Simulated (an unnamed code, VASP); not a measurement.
# Cross-check of Te2Mo between VASP and the unnamed code, part 2 of 3

Wanted: the spread between two codes on one cell, functional and k mesh. The cell is taken from a series of runs on this material, whose earlier steps may have relaxed, scaled, displaced or heated it; both programs get it as it stands.

VASP 6.6.1 and the unnamed code.

So far: The starting structure; the unnamed code: zone-centre phonons, PBEsol, pair 1.

### 3. VASP: zone-centre phonons, PBEsol, pair 1

Level of this step: PBEsol, no spin polarisation; plane waves and PAW (Mo_sv, Te) (VASP).

The same cell, functional and mesh now go to VASP, with its own data sets.

Lines of VASP's logs that name or quote its potential files are left out.

INCAR

```
SYSTEM = Te2Mo
PREC = Accurate
ENCUT = 500
EDIFF = 1E-08
NELM = 120
ISMEAR = 0
SIGMA = 0.01
LREAL = .FALSE.
ALGO = Normal
GGA = PS
NBANDS = 19
LASPH = .TRUE.
LORBIT = 11
LWAVE = .FALSE.
LCHARG = .FALSE.
ISIF = 2
LDIPOL = .TRUE.
IDIPOL = 3
DIPOL = 0.5 0.5 0.323
LVHAR = .TRUE.
IBRION = 8
GGA_COMPAT = .FALSE.
EFERMI = MIDGAP
NELMDL = -8
KPAR = 2
```

POSCAR

```
Te2Mo
1.0
    3.3862468046      0.0000000000      0.0000000000
   -1.6931234023      3.0232739756      0.0000000000
    0.0000000000      0.0000000000     31.0000000000
Mo Te
1 2
Direct
    0.3349540071      0.6699080143      0.3225806452
    0.6658563298      0.3317126596      0.3814153900
    0.6658563298      0.3317126596      0.2637459003
```

KPOINTS

```
Automatic mesh
0
Gamma
9 9 1
0 0 0
```

PAW data sets: Mo_sv and Te (PBE family, release 64).

Command:

```bash
$ mpirun -np 2 vasp_std
```

Numbers of over 12 decimals in the logs are rounded to 6 here.

Log:

```text
[banner, memory and clock lines left out]
running    2 mpi-ranks, on    1 nodes
 distrk:  each k-point on    1 cores,    2 groups
 distr:  one band on    1 cores,    1 groups

 POSCAR found type information on POSCAR MoTe
 POSCAR found :  2 types and       3 ions
|                                                                             |
|               ----> ADVICE to this user running VASP <----                  |
|                                                                             |
|     You enforced a specific xc type in the INCAR file but a different       |
|     [... a line on the potential file left out ...]
|     I HOPE YOU KNOW WHAT YOU ARE DOING!                                     |
|                                                                             |

 LDA part: xc-table for (Slater+PW92), standard interpolation
 POSCAR, INCAR and KPOINTS ok, starting setup
 FFT: planning ... GRIDC
 FFT: planning ... GRID_SOFT
 FFT: planning ... GRID
 WAVECAR not read
 entering main loop
       N       E                     dE             d eps       ncg     rms          rms(c)
DAV:   1     0.130556971455E+03    0.13056E+03   -0.11971E+04  1350   0.963E+02
DAV:   2    -0.983851900767E+01   -0.14040E+03   -0.13806E+03  1348   0.193E+02
DAV:   3    -0.201562955840E+02   -0.10318E+02   -0.10252E+02  1377   0.469E+01
[... 8 lines left out ...]
DAV:  12    -0.195903510459E+02   -0.36215E-02   -0.92532E-02  1169   0.162E+00    0.974E-01
DAV:  13    -0.195828201046E+02    0.75309E-02   -0.37774E-02  1075   0.115E+00    0.196E-01
DAV:  14    -0.195828355851E+02   -0.15481E-04   -0.13345E-03  1167   0.214E-01    0.111E-01
[...]
DAV:  23    -0.195838018506E+02   -0.61540E-05   -0.20215E-07  1211   0.233E-03    0.873E-04
DAV:  24    -0.195838059086E+02   -0.40580E-05   -0.77529E-08  1016   0.809E-04    0.970E-04
DAV:  25    -0.195838075690E+02   -0.16604E-05   -0.31244E-08  1027   0.699E-04    0.146E-04
DAV:  26    -0.195838086614E+02   -0.10923E-05   -0.99908E-09   893   0.341E-04    0.369E-04
DAV:  27    -0.195838092196E+02   -0.55822E-06   -0.11455E-09   970   0.184E-04    0.220E-04
DAV:  28    -0.195838093562E+02   -0.13666E-06    0.24439E-09   827   0.865E-05    0.121E-04
DAV:  29    -0.195838094344E+02   -0.78145E-07    0.18109E-09   762   0.162E-04    0.749E-05
DAV:  30    -0.195838094425E+02   -0.80959E-08    0.28873E-09   644   0.372E-05
   1 F= -.19583809E+02 E0= -.19583809E+02  d E =0.000000E+00
 Linear response reoptimize wavefunctions to high precision
DAV:   1    -0.195838094492E+02   -0.67289E-08    0.28847E-09   697   0.302E-05
DAV:   2    -0.195838094493E+02   -0.52751E-10    0.29348E-09   634   0.709E-06
DAV:   3    -0.195838094492E+02    0.52751E-10    0.29300E-09   604   0.291E-06
 Linear response DOF=           6
 Linear response progress:
  Degree of freedom:   1/  6
       N       E                     dE             d eps       ncg     rms          rms(c)
RMM:   1    -0.773236182911E+00   -0.77324E+00    0.42908E+00  1672   0.208E+01
RMM:   2    -0.572727233840E+00    0.20051E+00   -0.30679E-01  2369   0.364E+00    0.132E-01
RMM:   3    -0.572891296113E+00   -0.16406E-03   -0.65620E-03  2991   0.519E-01    0.671E-02
RMM:   4    -0.572132323474E+00    0.75897E-03   -0.56646E-04  3418   0.145E-01    0.274E-02
RMM:   5    -0.571946758604E+00    0.18556E-03   -0.81402E-05  3479   0.438E-02    0.492E-03
RMM:   6    -0.571993086596E+00   -0.46328E-04   -0.87013E-05  3382   0.149E-02    0.211E-03
[...]
Linear response progress:
  Degree of freedom:   2/  6
       N       E                     dE             d eps       ncg     rms          rms(c)
RMM:   1    -0.779163852354E+00   -0.77916E+00    0.42084E+00  1043   0.208E+01
RMM:   2    -0.577465586976E+00    0.20170E+00   -0.30395E-01  1443   0.364E+00    0.128E-01
RMM:   3    -0.577680694778E+00   -0.21511E-03   -0.62862E-03  1782   0.506E-01    0.660E-02
RMM:   4    -0.576970399130E+00    0.71030E-03   -0.53180E-04  2040   0.139E-01    0.267E-02
RMM:   5    -0.576798224052E+00    0.17218E-03   -0.57004E-05  2020   0.404E-02    0.625E-03
RMM:   6    -0.576828299432E+00   -0.30075E-04   -0.12009E-05  1935   0.143E-02    0.434E-03
RMM:   7    -0.576851048217E+00   -0.22749E-04   -0.19212E-06  1855   0.681E-03    0.176E-03
RMM:   8    -0.576869281912E+00   -0.18234E-04   -0.24427E-06  1964   0.324E-03    0.630E-04
RMM:   9    -0.576860042465E+00    0.92394E-05   -0.72455E-07  1978   0.166E-03    0.143E-04
RMM:  10    -0.576861216164E+00   -0.11737E-05   -0.40843E-07  2114   0.608E-04    0.652E-05
RMM:  11    -0.576862306188E+00   -0.10900E-05   -0.14576E-07  1952   0.327E-04    0.164E-05
[...]
RMM:   8    -0.700988499789E+00   -0.10944E-03   -0.54573E-05  1726   0.193E-02    0.898E-03
RMM:   9    -0.701081119570E+00   -0.92620E-04   -0.25764E-05  1884   0.847E-03    0.800E-03
RMM:  10    -0.701201086034E+00   -0.11997E-03    0.19820E-06  1619   0.736E-03    0.274E-03
RMM:  11    -0.701226407565E+00   -0.25322E-04    0.52213E-06  1671   0.376E-03    0.121E-03
RMM:  12    -0.701278398000E+00   -0.51990E-04    0.22136E-07  1674   0.389E-03    0.140E-03
RMM:  13    -0.701287510843E+00   -0.91128E-05    0.76233E-06  1850   0.230E-03    0.328E-04
RMM:  14    -0.701294014553E+00   -0.65037E-05    0.37845E-06  1731   0.135E-03    0.350E-04
[...]
RMM:  20    -0.701278169979E+00    0.18889E-06    0.15901E-08  1843   0.408E-05    0.107E-05
RMM:  21    -0.701278217252E+00   -0.47272E-07    0.43570E-08  1795   0.285E-05    0.275E-06
RMM:  22    -0.701278335409E+00   -0.11816E-06   -0.10315E-08  1728   0.240E-05    0.131E-06
RMM:  23    -0.701278448832E+00   -0.11342E-06   -0.47041E-08  1732   0.213E-05    0.104E-06
RMM:  24    -0.701278616323E+00   -0.16749E-06   -0.74809E-09  1627   0.209E-05    0.762E-07
RMM:  25    -0.701278709779E+00   -0.93456E-07   -0.74444E-08  1416   0.202E-05    0.397E-07
RMM:  26    -0.701278742200E+00   -0.32421E-07    0.31362E-08  1349   0.198E-05    0.292E-07
RMM:  27    -0.701278744778E+00   -0.25783E-08   -0.46232E-08  1107   0.193E-05    0.180E-07
 first order change of Fermi-energy  -0.67307E-01
 force on displaced ion       1 direction 3 :  -0.000   0.003 -50.136
 Linear response progress:
  Degree of freedom:   4/  6
       N       E                     dE             d eps       ncg     rms          rms(c)
RMM:   1    -0.389348204030E-01   -0.38935E-01   -0.12398E-02  3837   0.937E-01
RMM:   2    -0.355822778830E-01    0.33525E-02   -0.38851E-03  2656   0.299E-01    0.742E-02
RMM:   3    -0.356339551081E-01   -0.51677E-04   -0.26402E-04  2672   0.736E-02    0.419E-02
RMM:   4    -0.356373582090E-01   -0.34031E-05   -0.24424E-05  2752   0.228E-02    0.252E-02
RMM:   5    -0.356448770033E-01   -0.75188E-05   -0.78867E-06  2594   0.153E-02    0.278E-03
RMM:   6    -0.356381634848E-01    0.67135E-05   -0.66763E-07  2838   0.382E-03    0.781E-04
RMM:   7    -0.356357990033E-01    0.23645E-05   -0.18199E-07  2899   0.114E-03    0.578E-04
RMM:   8    -0.356354492671E-01    0.34974E-06    0.24897E-08  2718   0.320E-04    0.401E-04
RMM:   9    -0.356351393482E-01    0.30992E-06   -0.27272E-08  2690   0.187E-04    0.429E-05
RMM:  10    -0.356351594598E-01   -0.20112E-07   -0.56623E-09  3017   0.597E-05    0.214E-05
RMM:  11    -0.356351505249E-01    0.89349E-08    0.10851E-08  2884   0.208E-05    0.768E-06
 first order change of Fermi-energy  -0.12558E-03
 force on displaced ion       2 direction 1 :  -7.035  -0.003   0.001
 Linear response progress:
  Degree of freedom:   5/  6
       N       E                     dE             d eps       ncg     rms          rms(c)
RMM:   1    -0.399839351376E-01   -0.39984E-01   -0.10368E-02  2326   0.948E-01
RMM:   2    -0.365560218997E-01    0.34279E-02   -0.40563E-03  1619   0.303E-01    0.748E-02
RMM:   3    -0.366054420320E-01   -0.49420E-04   -0.26861E-04  1611   0.757E-02    0.430E-02
[... 3 lines left out ...]
RMM:   7    -0.366120021305E-01    0.54685E-05    0.18443E-08  1734   0.273E-03    0.617E-04
RMM:   8    -0.366109076082E-01    0.10945E-05   -0.42506E-08  1747   0.520E-04    0.521E-04
RMM:   9    -0.366107376176E-01    0.16999E-06   -0.17465E-08  1671   0.192E-04    0.166E-04
RMM:  10    -0.366106304176E-01    0.10720E-06   -0.44722E-08  1757   0.898E-05    0.187E-05
RMM:  11    -0.366105744173E-01    0.56000E-07   -0.90435E-10  1691   0.251E-05    0.125E-05
RMM:  12    -0.366105663643E-01    0.80529E-08    0.24572E-09  1659   0.140E-05    0.285E-06
 first order change of Fermi-energy   0.17013E+00
 force on displaced ion       2 direction 2 :   0.000  -6.919   0.288
 Linear response progress:
  Degree of freedom:   6/  6
       N       E                     dE             d eps       ncg     rms          rms(c)
RMM:   1    -0.123192206792E+00   -0.12319E+00   -0.16069E-02  2456   0.173E+00
RMM:   2    -0.883835649235E-01    0.34809E-01   -0.15013E-02  1634   0.575E-01    0.339E-01
RMM:   3    -0.834313972449E-01    0.49522E-02   -0.23196E-02  1638   0.464E-01    0.251E-01
[... 8 lines left out ...]
RMM:  12    -0.815351412041E-01   -0.24350E-04   -0.87364E-07  1674   0.165E-03    0.322E-04
RMM:  13    -0.815362514527E-01   -0.11102E-05   -0.25521E-07  1692   0.931E-04    0.164E-04
RMM:  14    -0.815388206755E-01   -0.25692E-05   -0.59849E-08  1699   0.656E-04    0.244E-04
[...]
RMM:  19    -0.815337735985E-01    0.26953E-06    0.37779E-08  1681   0.364E-05    0.155E-05
RMM:  20    -0.815336403459E-01    0.13325E-06    0.56936E-08  1669   0.236E-05    0.473E-06
RMM:  21    -0.815336829527E-01   -0.42607E-07    0.26107E-08  1477   0.119E-05    0.454E-06
RMM:  22    -0.815337143909E-01   -0.31438E-07    0.10232E-08  1516   0.113E-05    0.221E-06
RMM:  23    -0.815337651312E-01   -0.50740E-07    0.86364E-09  1400   0.945E-06    0.803E-07
RMM:  24    -0.815338279960E-01   -0.62865E-07    0.84380E-09  1461   0.919E-06    0.813E-07
RMM:  25    -0.815338523994E-01   -0.24403E-07    0.14804E-09  1160   0.816E-06    0.344E-07
RMM:  26    -0.815338589962E-01   -0.65968E-08    0.33604E-09  1005   0.785E-06    0.139E-07
 first order change of Fermi-energy   0.50177E+00
 force on displaced ion       2 direction 3 :   0.000   0.285  -6.917
 Linear response finished
```

Hardware: 2 MPI ranks of Intel Xeon 6975P-C (Granite Rapids), shared host.

From OUTCAR (step 3):

```text
ion  position               nearest neighbor table
   1  0.335  0.670  0.323-   2 2.69   2 2.69   3 2.69   3 2.69   2 2.71   3 2.71
   2  0.666  0.332  0.381-   1 2.69   1 2.69   1 2.71   3 3.65
   3  0.666  0.332  0.264-   1 2.69   1 2.69   1 2.71   2 3.65

  LATTYP: Found a base centered orthorhombic cell.
 ALAT       =     3.3862468046
 B/A-ratio  =     1.7856193893
 C/A-ratio  =     9.1546782585

 Subroutine GETGRP returns: Found  4 space group operations
 (whereof  2 operations were pure point group operations)

The static configuration has the point symmetry C_1h.
 The point group associated with its full space group is C_2v.

 Found     25 irreducible k-points:

   k-points           NKPTS =     25   k-points in BZ     NKDIM =     25   number of bands    NBANDS=     19

   dimension x,y,z NGX =    28 NGY =   28 NGZ =  240
   dimension x,y,z NGXF=    56 NGYF=   56 NGZF=  480

   ENCUT  =  500.0 eV  36.75 Ry    6.06 a.u.   6.17  6.32 56.52*2*pi/ulx,y,z

   NELECT =      26.0000    total number of electrons

 k-points in reciprocal lattice and weights: Automatic mesh
   0.00000000  0.00000000  0.00000000       0.012
   0.11111111  0.00000000  0.00000000       0.049
   0.22222222  0.00000000  0.00000000       0.049
   0.33333333  0.00000000  0.00000000       0.049
   0.44444444  0.00000000  0.00000000       0.049
   0.00000000  0.11111111  0.00000000       0.025
   0.11111111  0.11111111  0.00000000       0.049
   0.22222222  0.11111111  0.00000000       0.049
   0.33333333  0.11111111  0.00000000       0.049
[...]
0.00000000  0.44444444  0.00000000       0.025
   0.11111111  0.44444444  0.00000000       0.025

 dipolmoment           0.000000      0.000000     -0.000000 electrons x Angstroem

 average (electrostatic) potential at core
       1 -82.9243       2 -95.7392       3 -95.7392

  Total        2.0708019      0.4037858      0.1019200      0.0000000      0.0000000      0.0000000
  in kB       10.4542125      2.0384677      0.5145318      0.0000000      0.0000000      0.0000000
  external PRESSURE =       4.3357373 kB  Pullay stress =       0.0000000 kB

  energy-cutoff  :      500.00
  volume of cell :      317.36
      direct lattice vectors                 reciprocal lattice vectors
     3.386246805  0.000000000  0.000000000     0.295312202  0.165383622  0.000000000
    -1.693123402  3.023273976  0.000000000     0.000000000  0.330767244  0.000000000
     0.000000000  0.000000000 31.000000000     0.000000000  0.000000000  0.032258065

 POSITION                                       TOTAL-FORCE (eV/Angst)
 -----------------------------------------------------------------------------------
     -0.00000      2.02532     10.00000        -0.000000      0.000756      0.000000
      1.69312      1.00286     11.82388         0.000000     -0.000378      0.030463
      1.69312      1.00286      8.17612         0.000000     -0.000378     -0.030463
 -----------------------------------------------------------------------------------
    total drift:                                0.000000      0.000170      0.000003

 Eigenvectors and eigenvalues of the dynamical matrix
 ----------------------------------------------------

   1 f  =   11.764531 THz    73.918730 2PiTHz  392.422523 cm-1    48.654170 meV
             X         Y         Z           dx          dy          dz
     -0.000000  2.025315 10.000000     0.000000    0.000000    0.963669
      1.693123  1.002858 11.823877    -0.000000    0.006381   -0.188760
      1.693123  1.002858  8.176123    -0.000000   -0.006381   -0.188760

   2 f  =    7.222001 THz    45.377169 2PiTHz  240.900014 cm-1    29.867782 meV
             X         Y         Z           dx          dy          dz
     -0.000000  2.025315 10.000000     0.852492    0.000000   -0.000000
      1.693123  1.002858 11.823877    -0.369633   -0.000000    0.000000
      1.693123  1.002858  8.176123    -0.369633   -0.000000   -0.000000

   3 f  =    7.140362 THz    44.864217 2PiTHz  238.176835 cm-1    29.530151 meV
             X         Y         Z           dx          dy          dz
     -0.000000  2.025315 10.000000    -0.000000    0.851833   -0.000000
      1.693123  1.002858 11.823877     0.000000   -0.369309    0.028296
      1.693123  1.002858  8.176123     0.000000   -0.369309   -0.028296

   4 f  =    5.216183 THz    32.774244 2PiTHz  173.993135 cm-1    21.572390 meV
             X         Y         Z           dx          dy          dz
     -0.000000  2.025315 10.000000    -0.000000    0.034012   -0.000000
      1.693123  1.002858 11.823877     0.000000   -0.014909   -0.706540
      1.693123  1.002858  8.176123    -0.000000   -0.014909    0.706540

   5 f  =    3.563061 THz    22.387375 2PiTHz  118.850936 cm-1    14.735631 meV
             X         Y         Z           dx          dy          dz
     -0.000000  2.025315 10.000000     0.000000   -0.000000   -0.000000
      1.693123  1.002858 11.823877     0.707107    0.000000   -0.000000
      1.693123  1.002858  8.176123    -0.707107   -0.000000   -0.000000

   6 f  =    3.546420 THz    22.282816 2PiTHz  118.295850 cm-1    14.666809 meV
             X         Y         Z           dx          dy          dz
     -0.000000  2.025315 10.000000     0.000000   -0.000000    0.012177
      1.693123  1.002858 11.823877     0.000000   -0.707018    0.007181
      1.693123  1.002858  8.176123    -0.000000    0.707018    0.007181

   7 f/i=    0.000269 THz     0.001692 2PiTHz    0.008981 cm-1     0.001114 meV
             X         Y         Z           dx          dy          dz
     -0.000000  2.025315 10.000000     0.522740    0.000000    0.000000
      1.693123  1.002858 11.823877     0.602803    0.000000   -0.000000
      1.693123  1.002858  8.176123     0.602803    0.000000    0.000000

   8 f/i=    0.001025 THz     0.006441 2PiTHz    0.034194 cm-1     0.004240 meV
             X         Y         Z           dx          dy          dz
     -0.000000  2.025315 10.000000    -0.000000    0.522707   -0.000000
      1.693123  1.002858 11.823877    -0.000000    0.602817   -0.000139
      1.693123  1.002858  8.176123    -0.000000    0.602817    0.000139

   9 f/i=    3.380991 THz    21.243392 2PiTHz  112.777713 cm-1    13.982648 meV
             X         Y         Z           dx          dy          dz
     -0.000000  2.025315 10.000000    -0.000000   -0.000000    0.266822
      1.693123  1.002858 11.823877    -0.000000    0.009219    0.681409
      1.693123  1.002858  8.176123    -0.000000   -0.009219    0.681409

 ELASTIC MODULI CONTR FROM IONIC RELAXATION (kBar)
 Direction    XX          YY          ZZ          XY          YZ          ZX
 --------------------------------------------------------------------------------
 XX         -77.9221    -52.8051   -172.7379      0.0000      0.0000     -0.0000
 YY         -52.8051    -83.4608   -181.7576      0.0000      0.0000     -0.0000
 ZZ        -172.7379   -181.7576   -470.7251      0.0000      0.0000     -0.0000
 XY           0.0000      0.0000      0.0000    -16.2204     -0.0000     -0.0000
 YZ           0.0000      0.0000      0.0000     -0.0000   -231.0961     -0.0000
 ZX          -0.0000     -0.0000     -0.0000     -0.0000     -0.0000   -180.8361
 --------------------------------------------------------------------------------

 vacuum level on the upper side and lower side of the slab         3.011         3.011
```

This run has no spin polarisation, so a moment on Mo, if there is one, isn't seen. The gap is read on the k-mesh alone, so it is an upper bound where the band edges lie off the mesh. Energies printed during the response cycles are not total energies of the cell. The PAW data sets were made with PBE, which is usual practice but a small mismatch for other functionals.

### 4. Comparison

Known differences besides the potentials themselves: fixed occupations in the unnamed code, narrow Gaussian smearing in VASP; the unnamed code cuts the interaction across the vacuum, VASP repeats the sheet with a dipole correction (LDIPOL); the data sets hold 46 valence electrons in the unnamed code (on its PAW soft_1 files) and 26 in VASP; the cutoff is 420 eV in the unnamed code and 500 eV in VASP; the unnamed code makes its cores anew for this functional, VASP keeps those of its PBE data sets. Total energies have different zeros and are not compared.

Both answers:

```
                              quantity  unnamed   VASP  difference
frequency 1 of the sorted lists (cm⁻¹)     0.0  -112.8      +112.8
```

That frequency is where the two lists differ most. Here are all the zone-centre modes by rising frequency (cm⁻¹; imaginary ones negative). Three are rigid translations and should lie at zero:

```
program                                                       modes
 unnamed    0.0, 0.0, 0.0, 118.2, 118.8, 173.4, 238.1, 240.9, 296.6
   VASP  -112.8, 0.0, 0.0, 118.3, 118.9, 174.0, 238.2, 240.9, 392.4
```

Not compared: the zone-centre modes one by one (VASP has an acoustic mode far from zero). Where the cell holds vacuum, a pressure given here is an average over it and none of the material.

### Rerun: the dipole correction in a response run

The input of VASP's phonon run in step 3 combines linear response (IBRION = 8) with the dipole correction (LDIPOL). VASP doesn't warn of that, but in this version the combination can spoil the modes that move atoms along the normal. The modes show it: a free slab can be moved in any direction at no cost, so three of them must be zero, yet only two lie within 10 cm⁻¹ of zero.

The rerun leaves the dipole correction out. Changes to INCAR:

```diff
-LDIPOL = .TRUE.
-IDIPOL = 3
-DIPOL = 0.5 0.5 0.323
-LVHAR = .TRUE.
-KPAR = 2
+KPAR = 4
```

KPAR shares the k points among the ranks. The runs side by side:

| run | LDIPOL |
| --- | --- |
| first run | on |
| rerun | off |
| finite displacements | on |

The modes in cm⁻¹, with imaginary ones negative and each column sorted, so that a row need not be the same vibration throughout:

| no. | first run | rerun | finite displacements | unnamed code, unchanged |
| --- | --- | --- | --- | --- |
| 1 | -112.8 | 0.0 | 0.0 | 0.0 |
| 2 | 0.0 | 0.0 | 0.0 | 0.0 |
| 3 | 0.0 | 0.0 | 0.0 | 0.0 |
| 4 | 118.3 | 118.2 | 118.2 | 118.2 |
| 5 | 118.9 | 118.9 | 118.9 | 118.8 |
| 6 | 174.0 | 174.0 | 174.0 | 173.4 |
| 7 | 238.2 | 238.2 | 238.2 | 238.1 |
| 8 | 240.9 | 240.9 | 240.9 | 240.9 |
| 9 | 392.4 | 297.6 | 297.6 | 296.6 |

Finite displacements (IBRION = 6) are an independent check, and do work with the dipole correction. Row by row, the rerun and that check differ by at most 0.1 cm⁻¹. The first run was on 2 MPI ranks of Intel Xeon 6975P-C (Granite Rapids), shared host. The new runs used another build of VASP 6.6.1, on 4 MPI ranks of AMD EPYC (Zen 4) in a virtual machine, shared host.

Other runs of this study shared this setting, and were rerun too (modes are numbered from the lowest):

| run | quantity | first | rerun |
| --- | --- | --- | --- |
| PBEsol phonon run, first cell vector 3.491 Å | mode 1 (cm⁻¹) | -112.8 | -0.1 |
|  | mode 9 (cm⁻¹) | 392.4 | 297.5 |

Row by row, the first run and the rerun differ most at no. 1 (-112.8 against 0.0 cm⁻¹) and no. 9 (392.4 against 297.6 cm⁻¹). Row by row, the rerun and the unnamed code differ by at most 1.0 cm⁻¹. These values supersede the first ones. Other numbers and conclusions above still rest on the first settings, and may be off too.

[end of part 2 of 3]

[Lines on the potential files, build, host, timing and source positions are cut from VASP's logs without a mark.]

[Logs are printed without paths, hosts, clocks, repeated set-up lines and the standing remarks that a program may print on its own settings, such as how far it seeks lower states.]

[Hosts, paths, dates, database ids (printed as entryN), source tags and the programs' standing remarks are cut or masked in the printed files.]

[VASP runs that did not converge can be left out without a line of their own.]
